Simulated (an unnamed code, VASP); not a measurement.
# Cross-check of V2CF2 between VASP and the unnamed code

Wanted: the spread between two codes on one cell, functional and k mesh. The cell is taken from a series of runs on this material, whose earlier steps may have relaxed, scaled, displaced or heated it; both programs get it as it stands.

Calculated with the unnamed code; plane waves, with VASP 6.6.1 beside it; PBE.

### 1. The starting structure

The cell holds 5 atoms: 1 C, 2 V and 2 F. Cell: a = 2.986 Å, b = 2.986 Å, c = 33.200 Å, α = 90.0°, β = 90.0°, γ = 120.0°. Vacuum lies along c.

As a file:

```xyz
5
Lattice="2.9855 0.0000 0.0000 -1.4928 2.5855 0.0000 0.0000 0.0000 33.2000" Properties=species:S:1:pos:R:3
C     0.0000    0.0000   10.0000
V     0.0000    1.7237   11.0197
V     1.4928    0.8618    8.9803
F     1.4928    0.8618   12.3008
F     0.0000    1.7237    7.6992
```

### 2. VASP: zone-centre phonons, PBE

Second derivatives magnify differences that forces hide, and they need a tight electronic threshold.

Lines of VASP's logs that name or quote its potential files are left out.

INCAR reads:

```
SYSTEM = V2CF2
PREC = Accurate
ENCUT = 600
EDIFF = 1E-08
NELM = 120
ISMEAR = 1
SIGMA = 0.15
LREAL = .FALSE.
ALGO = Normal
GGA = PE
NBANDS = 28
LASPH = .TRUE.
LORBIT = 11
LWAVE = .FALSE.
LCHARG = .FALSE.
ISIF = 2
LDIPOL = .TRUE.
IDIPOL = 3
DIPOL = 0.5 0.5 0.301
LVHAR = .TRUE.
IBRION = 8
GGA_COMPAT = .FALSE.
NELMDL = -8
KPAR = 2
```

POSCAR reads:

```
V2CF2
1.0
    2.9855046023      0.0000000000      0.0000000000
   -1.4927523011      2.5855228287      0.0000000000
    0.0000000000      0.0000000000     33.2000000000
C V F
1 2 2
Direct
    0.0000000000      0.0000000000      0.3012048193
    0.3333333333      0.6666666667      0.3319185893
    0.6666666667      0.3333333333      0.2704910493
    0.6666666667      0.3333333333      0.3705066808
    0.3333333333      0.6666666667      0.2319029577
```

KPOINTS reads:

```
Automatic mesh
0
Gamma
18 18 1
0 0 0
```

PAW data sets: C, V_sv and F (PBE family, release 64).

On the command line:

```bash
$ mpirun -np 2 vasp_std
```

Numbers of over 12 decimals in the logs are rounded to 6 here.

The program printed:

```text
[banner, memory and clock lines left out]
running    2 mpi-ranks, on    1 nodes
 distrk:  each k-point on    1 cores,    2 groups
 distr:  one band on    1 cores,    1 groups

 POSCAR found type information on POSCAR C V F
 POSCAR found :  3 types and       5 ions
 LDA part: xc-table for (Slater+PW92), standard interpolation
 POSCAR, INCAR and KPOINTS ok, starting setup
 FFT: planning ... GRIDC
 FFT: planning ... GRID_SOFT
 FFT: planning ... GRID
 WAVECAR not read
 entering main loop
       N       E                     dE             d eps       ncg     rms          rms(c)
DAV:   1     0.511905929537E+03    0.51191E+03   -0.25993E+04  2736   0.145E+03
DAV:   2     0.684711482487E+01   -0.50506E+03   -0.49191E+03  2516   0.408E+02
DAV:   3    -0.483601121258E+02   -0.55207E+02   -0.54539E+02  2392   0.132E+02
DAV:   4    -0.499256626264E+02   -0.15656E+01   -0.15595E+01  2472   0.228E+01
DAV:   5    -0.499561888597E+02   -0.30526E-01   -0.30496E-01  2572   0.312E+00
DAV:   6    -0.499567214719E+02   -0.53261E-03   -0.53242E-03  2804   0.435E-01
DAV:   7    -0.499567369785E+02   -0.15507E-04   -0.15507E-04  2572   0.567E-02
DAV:   8    -0.499567374641E+02   -0.48555E-06   -0.48531E-06  2876   0.106E-02    0.404E+01
DAV:   9    -0.402277136699E+02    0.97290E+01   -0.92277E+01  2488   0.694E+01    0.895E+00
DAV:  10    -0.394150932462E+02    0.81262E+00   -0.12795E+01  2552   0.350E+01    0.939E+00
DAV:  11    -0.391903481808E+02    0.22475E+00   -0.11521E+00  2332   0.913E+00    0.453E-01
DAV:  12    -0.391909671456E+02   -0.61896E-03   -0.57993E-02  2264   0.190E+00    0.396E-01
DAV:  13    -0.391891886961E+02    0.17784E-02   -0.34517E-03  2524   0.511E-01    0.215E-01
DAV:  14    -0.391876039667E+02    0.15847E-02   -0.25794E-03  2324   0.374E-01    0.131E-01
[...]
DAV:  23    -0.391880759530E+02   -0.20773E-04   -0.93389E-07  2356   0.431E-03    0.641E-04
DAV:  24    -0.391880830420E+02   -0.70890E-05   -0.21118E-07  2148   0.160E-03    0.220E-04
DAV:  25    -0.391880839940E+02   -0.95204E-06   -0.91017E-09  1644   0.643E-04    0.138E-04
DAV:  26    -0.391880853857E+02   -0.13917E-05   -0.28740E-08  1816   0.475E-04    0.626E-05
DAV:  27    -0.391880854976E+02   -0.11194E-06   -0.96080E-10  1400   0.239E-04    0.834E-05
DAV:  28    -0.391880855910E+02   -0.93353E-07   -0.30377E-10  1304   0.128E-04    0.238E-05
DAV:  29    -0.391880856041E+02   -0.13173E-07    0.25249E-10  1176   0.647E-05    0.144E-05
DAV:  30    -0.391880856118E+02   -0.76989E-08    0.32228E-10  1048   0.581E-05
   1 F= -.39188086E+02 E0= -.39187840E+02  d E =-.737146E-03
 Linear response reoptimize wavefunctions to high precision
DAV:   1    -0.391880856190E+02   -0.71677E-08    0.35277E-10  1140   0.394E-05
DAV:   2    -0.391880856189E+02    0.58208E-10    0.36592E-10  1048   0.146E-05
 Linear response DOF=           6
 Linear response progress:
  Degree of freedom:   1/  6
       N       E                     dE             d eps       ncg     rms          rms(c)
RMM:   1    -0.130022391760E+00   -0.13002E+00   -0.14814E-03 10801   0.199E+00
RMM:   2    -0.120015208942E+00    0.10007E-01   -0.14854E-02  7680   0.551E-01    0.294E-01
RMM:   3    -0.120448807008E+00   -0.43360E-03   -0.21262E-03  8199   0.203E-01    0.156E-01
RMM:   4    -0.121639395276E+00   -0.11906E-02   -0.11365E-03  8574   0.157E-01    0.279E-02
RMM:   5    -0.121581661756E+00    0.57734E-04   -0.69750E-05  8756   0.427E-02    0.833E-03
RMM:   6    -0.121594716725E+00   -0.13055E-04   -0.92822E-06  9237   0.126E-02    0.286E-03
RMM:   7    -0.121576440383E+00    0.18276E-04   -0.10494E-06  9084   0.524E-03    0.731E-04
RMM:   8    -0.121584569493E+00   -0.81291E-05   -0.19161E-07  9371   0.167E-03    0.228E-04
RMM:   9    -0.121585918294E+00   -0.13488E-05   -0.76546E-08  9270   0.533E-04    0.103E-04
RMM:  10    -0.121586722342E+00   -0.80405E-06   -0.30995E-08  9496   0.219E-04    0.247E-05
RMM:  11    -0.121586926584E+00   -0.20424E-06   -0.37717E-09  9754   0.791E-05    0.916E-06
RMM:  12    -0.121586934643E+00   -0.80582E-08   -0.40184E-09  9421   0.311E-05    0.220E-06
 first order change of Fermi-energy   0.13363E-02
 force on displaced ion       1 direction 1 : -23.231   0.000   0.000
 Linear response progress:
  Degree of freedom:   2/  6
[...]
RMM:  15    -0.142238218132E+00   -0.18134E-05   -0.56711E-09  3701   0.431E-04    0.492E-05
RMM:  16    -0.142238930224E+00   -0.71209E-06   -0.61056E-08  3686   0.276E-04    0.240E-05
RMM:  17    -0.142239035314E+00   -0.10509E-06   -0.74198E-08  3520   0.109E-04    0.123E-05
RMM:  18    -0.142238820256E+00    0.21506E-06   -0.21224E-08  3595   0.999E-05    0.799E-06
RMM:  19    -0.142238672692E+00    0.14756E-06   -0.30778E-09  3546   0.794E-05    0.164E-05
RMM:  20    -0.142238492065E+00    0.18063E-06   -0.43369E-09  3464   0.479E-05    0.448E-06
RMM:  21    -0.142238418292E+00    0.73773E-07   -0.53710E-09  3367   0.152E-05    0.127E-06
RMM:  22    -0.142238358423E+00    0.59869E-07    0.12693E-09  3322   0.144E-05    0.738E-07
RMM:  23    -0.142238352312E+00    0.61117E-08   -0.11030E-09  2864   0.397E-06    0.749E-07
 first order change of Fermi-energy   0.98220E-01
 force on displaced ion       1 direction 3 :   0.000  -0.000  -5.282
 Linear response progress:
  Degree of freedom:   3/  6
[...]
RMM:  17    -0.956092367988E+00   -0.16263E-07   -0.15674E-07 16539   0.259E-05    0.151E-06
RMM:  18    -0.956092380735E+00   -0.12747E-07   -0.93068E-08 16405   0.187E-05    0.647E-07
RMM:  19    -0.956092383125E+00   -0.23898E-08   -0.75430E-08 12475   0.135E-05    0.554E-07
 first order change of Fermi-energy  -0.16527E-03
 force on displaced ion       2 direction 1 : -12.855  -0.000  -0.001
 Linear response progress:
  Degree of freedom:   4/  6
       N       E                     dE             d eps       ncg     rms          rms(c)
RMM:   1    -0.127481989628E+01   -0.12748E+01   -0.16861E+01  2502   0.676E+01
RMM:   2    -0.121695321705E+01    0.57867E-01   -0.42737E-01  2982   0.493E+00    0.301E+00
RMM:   3    -0.541844561151E+01   -0.42015E+01   -0.38817E+00  4049   0.884E+00    0.245E+01
RMM:   4    -0.119685098311E+01    0.42216E+01   -0.15644E+00  4104   0.714E+00    0.159E+00
RMM:   5    -0.112943412420E+01    0.67417E-01   -0.10556E-01  3642   0.173E+00    0.621E-01
RMM:   6    -0.112776911606E+01    0.16650E-02   -0.29214E-02  4602   0.770E-01    0.166E-01
RMM:   7    -0.112793990906E+01   -0.17079E-03   -0.39863E-03  4208   0.276E-01    0.137E-01
RMM:   8    -0.112808824438E+01   -0.14834E-03   -0.78985E-04  3866   0.138E-01    0.636E-02
RMM:   9    -0.112826349796E+01   -0.17525E-03   -0.30907E-04  3963   0.768E-02    0.372E-02
RMM:  10    -0.112835762407E+01   -0.94126E-04   -0.77557E-05  3942   0.409E-02    0.938E-03
RMM:  11    -0.112850238081E+01   -0.14476E-03   -0.35897E-05  3860   0.238E-02    0.417E-03
RMM:  12    -0.112866631998E+01   -0.16394E-03   -0.23490E-05  3777   0.129E-02    0.265E-03
RMM:  13    -0.112875877076E+01   -0.92451E-04   -0.10009E-05  3659   0.734E-03    0.269E-03
RMM:  14    -0.112884929955E+01   -0.90529E-04   -0.15880E-05  3702   0.592E-03    0.171E-03
[...]
RMM:  21    -0.112894841456E+01    0.83005E-06    0.94738E-08  3870   0.187E-04    0.638E-05
RMM:  22    -0.112894689288E+01    0.15217E-05    0.95118E-08  3635   0.141E-04    0.122E-05
RMM:  23    -0.112894604192E+01    0.85096E-06    0.65121E-08  3617   0.101E-04    0.134E-05
RMM:  24    -0.112894550375E+01    0.53817E-06    0.49471E-08  3329   0.573E-05    0.104E-05
RMM:  25    -0.112894522376E+01    0.27999E-06    0.36140E-08  3692   0.360E-05    0.241E-06
RMM:  26    -0.112894513866E+01    0.85096E-07    0.24109E-08  3610   0.149E-05    0.158E-06
RMM:  27    -0.112894511264E+01    0.26016E-07    0.82422E-09  3401   0.112E-05    0.890E-07
RMM:  28    -0.112894511934E+01   -0.66979E-08    0.13867E-08  3226   0.588E-06    0.958E-07
 first order change of Fermi-energy   0.51535E+01
 force on displaced ion       2 direction 3 :   0.000   0.000 -51.966
 Linear response progress:
  Degree of freedom:   5/  6
       N       E                     dE             d eps       ncg     rms          rms(c)
RMM:   1    -0.530073640667E+00   -0.53007E+00    0.64990E-01 18549   0.352E+00
RMM:   2    -0.520548398478E+00    0.95252E-02   -0.20206E-02 13538   0.762E-01    0.127E-01
RMM:   3    -0.522061983208E+00   -0.15136E-02   -0.36545E-03 16512   0.210E-01    0.719E-02
RMM:   4    -0.523294504512E+00   -0.12325E-02   -0.34969E-04 16091   0.813E-02    0.229E-02
RMM:   5    -0.523731228422E+00   -0.43672E-03   -0.50579E-05 16277   0.318E-02    0.605E-03
RMM:   6    -0.523656106927E+00    0.75121E-04   -0.62865E-06 15067   0.126E-02    0.118E-02
RMM:   7    -0.523650285595E+00    0.58213E-05   -0.10694E-06 13937   0.639E-03    0.848E-04
RMM:   8    -0.523660313690E+00   -0.10028E-04   -0.98256E-08 17490   0.241E-03    0.430E-04
RMM:   9    -0.523661465571E+00   -0.11519E-05    0.18948E-09 15758   0.682E-04    0.223E-04
RMM:  10    -0.523662024583E+00   -0.55901E-06    0.69809E-08 16856   0.300E-04    0.372E-05
RMM:  11    -0.523662314596E+00   -0.29001E-06    0.29036E-08 17755   0.116E-04    0.112E-05
RMM:  12    -0.523662376954E+00   -0.62358E-07    0.17907E-08 17190   0.400E-05    0.711E-06
RMM:  13    -0.523662379165E+00   -0.22108E-08    0.40551E-09 16484   0.170E-05    0.301E-06
 first order change of Fermi-energy   0.85905E-04
 force on displaced ion       4 direction 1 :  -2.983   0.001  -0.000
 Linear response progress:
  Degree of freedom:   6/  6
       N       E                     dE             d eps       ncg     rms          rms(c)
RMM:   1    -0.763561394623E+00   -0.76356E+00   -0.17535E-01  6172   0.562E+00
RMM:   2    -0.580734194430E+00    0.18283E+00   -0.35774E-02  3071   0.207E+00    0.159E+00
RMM:   3    -0.170082803580E+01   -0.11201E+01   -0.91905E-01  4427   0.484E+00    0.127E+01
RMM:   4    -0.579956360408E+00    0.11209E+01   -0.46100E-01  3723   0.404E+00    0.735E-01
RMM:   5    -0.566046490713E+00    0.13910E-01   -0.17054E-02  3107   0.769E-01    0.251E-01
RMM:   6    -0.565855993792E+00    0.19050E-03   -0.29800E-03  3475   0.248E-01    0.494E-02
RMM:   7    -0.566062089498E+00   -0.20610E-03   -0.16811E-04  3552   0.787E-02    0.246E-02
RMM:   8    -0.566139460128E+00   -0.77371E-04   -0.19709E-05  3547   0.271E-02    0.872E-03
RMM:   9    -0.566157674988E+00   -0.18215E-04    0.13850E-05  3438   0.127E-02    0.327E-03
RMM:  10    -0.566146089167E+00    0.11586E-04   -0.32517E-06  3350   0.642E-03    0.161E-03
RMM:  11    -0.566154296874E+00   -0.82077E-05    0.19307E-06  3661   0.374E-03    0.167E-03
RMM:  12    -0.566163279738E+00   -0.89829E-05   -0.18997E-08  3358   0.295E-03    0.922E-04
RMM:  13    -0.566170944738E+00   -0.76650E-05   -0.33187E-07  3485   0.280E-03    0.267E-04
RMM:  14    -0.566173359675E+00   -0.24149E-05    0.20305E-07  3539   0.106E-03    0.186E-04
[...]
RMM:  18    -0.566173563219E+00    0.63495E-06    0.45358E-10  3620   0.195E-04    0.179E-05
RMM:  19    -0.566172958547E+00    0.60467E-06    0.39415E-09  3601   0.135E-04    0.107E-05
RMM:  20    -0.566172412296E+00    0.54625E-06   -0.36714E-08  3559   0.866E-05    0.124E-05
RMM:  21    -0.566172136079E+00    0.27622E-06    0.60980E-09  3521   0.376E-05    0.413E-06
RMM:  22    -0.566171971688E+00    0.16439E-06   -0.91966E-10  3644   0.228E-05    0.137E-06
RMM:  23    -0.566171922064E+00    0.49624E-07   -0.10282E-08  3338   0.736E-06    0.110E-06
RMM:  24    -0.566171881964E+00    0.40100E-07   -0.28192E-09  3038   0.566E-06    0.472E-07
RMM:  25    -0.566171876152E+00    0.58126E-08   -0.83950E-09  2553   0.191E-06    0.358E-07
 first order change of Fermi-energy  -0.31267E+01
 force on displaced ion       4 direction 3 :   0.000  -0.000  -7.680
 Linear response finished
```

Hardware: 2 MPI ranks of Intel Xeon 6975P-C (Granite Rapids), shared host.

### A fault in the set-up: the dipole correction in a response run

The input of VASP's phonon run in step 2 combines linear response (IBRION = 8) with the dipole correction (LDIPOL). VASP doesn't warn of that, but in this version the combination can spoil the modes that move atoms along the normal. The modes show it: a free slab can be moved in any direction at no cost, so three of them must be zero, yet only two lie within 10 cm⁻¹ of zero.

The rerun leaves the dipole correction out. Changes to INCAR:

```diff
-LDIPOL = .TRUE.
-IDIPOL = 3
-DIPOL = 0.5 0.5 0.301
-LVHAR = .TRUE.
-KPAR = 2
+KPAR = 8
```

KPAR shares the k points among the ranks. The runs of the test:

| run | LDIPOL |
| --- | --- |
| first run | on |
| rerun | off |
| finite displacements | on |

The modes in cm⁻¹, with imaginary ones negative and each column sorted, so that a row need not be the same vibration throughout:

| no. | first run | rerun | finite displacements |
| --- | --- | --- | --- |
| 1 | -571.2 | -0.6 | -0.4 |
| 2 | -0.6 | -0.6 | -0.3 |
| 3 | -0.6 | -0.5 | -0.3 |
| 4 | 202.6 | 202.6 | 201.0 |
| 5 | 202.6 | 202.6 | 201.0 |
| 6 | 227.1 | 227.1 | 226.0 |
| 7 | 227.1 | 227.1 | 226.0 |
| 8 | 277.4 | 277.4 | 277.4 |
| 9 | 277.4 | 277.4 | 277.4 |
| 10 | 296.4 | 290.6 | 291.0 |
| 11 | 479.2 | 467.3 | 454.2 |
| 12 | 525.6 | 525.8 | 525.9 |
| 13 | 761.0 | 632.8 | 635.4 |
| 14 | 761.0 | 761.0 | 761.0 |
| 15 | 791.8 | 761.0 | 761.0 |

Finite displacements (IBRION = 6) are an independent check, and do work with the dipole correction. Row by row, the rerun and that check differ most at no. 11 (467.3 against 454.2 cm⁻¹). Where the two methods differ, the frequency stays in doubt. The first run was on 2 MPI ranks of Intel Xeon 6975P-C (Granite Rapids), shared host. The new runs used another build of VASP 6.6.1, on 8 MPI ranks of AMD EPYC (Zen 3) in a virtual machine, shared host.

Row by row, the first run and the rerun differ most at no. 1 (-571.2 against -0.6 cm⁻¹), no. 13 (761.0 against 632.8 cm⁻¹) and no. 15 (791.8 against 761.0 cm⁻¹). These values supersede the first ones. Other numbers and conclusions above still rest on the first settings, and may be off too.

(Continued in part 2 of 2.)

[Lines on the potential files, build, host, timing and source positions are cut from VASP's logs without a mark.]

[Logs are printed without paths, hosts, clocks, repeated set-up lines and the standing remarks that a program may print on its own settings, such as how far it seeks lower states.]

[Hosts, paths, dates, database ids (printed as entryN), source tags and the programs' standing remarks are cut or masked in the printed files.]

[VASP runs that did not converge can be left out without a line of their own.]
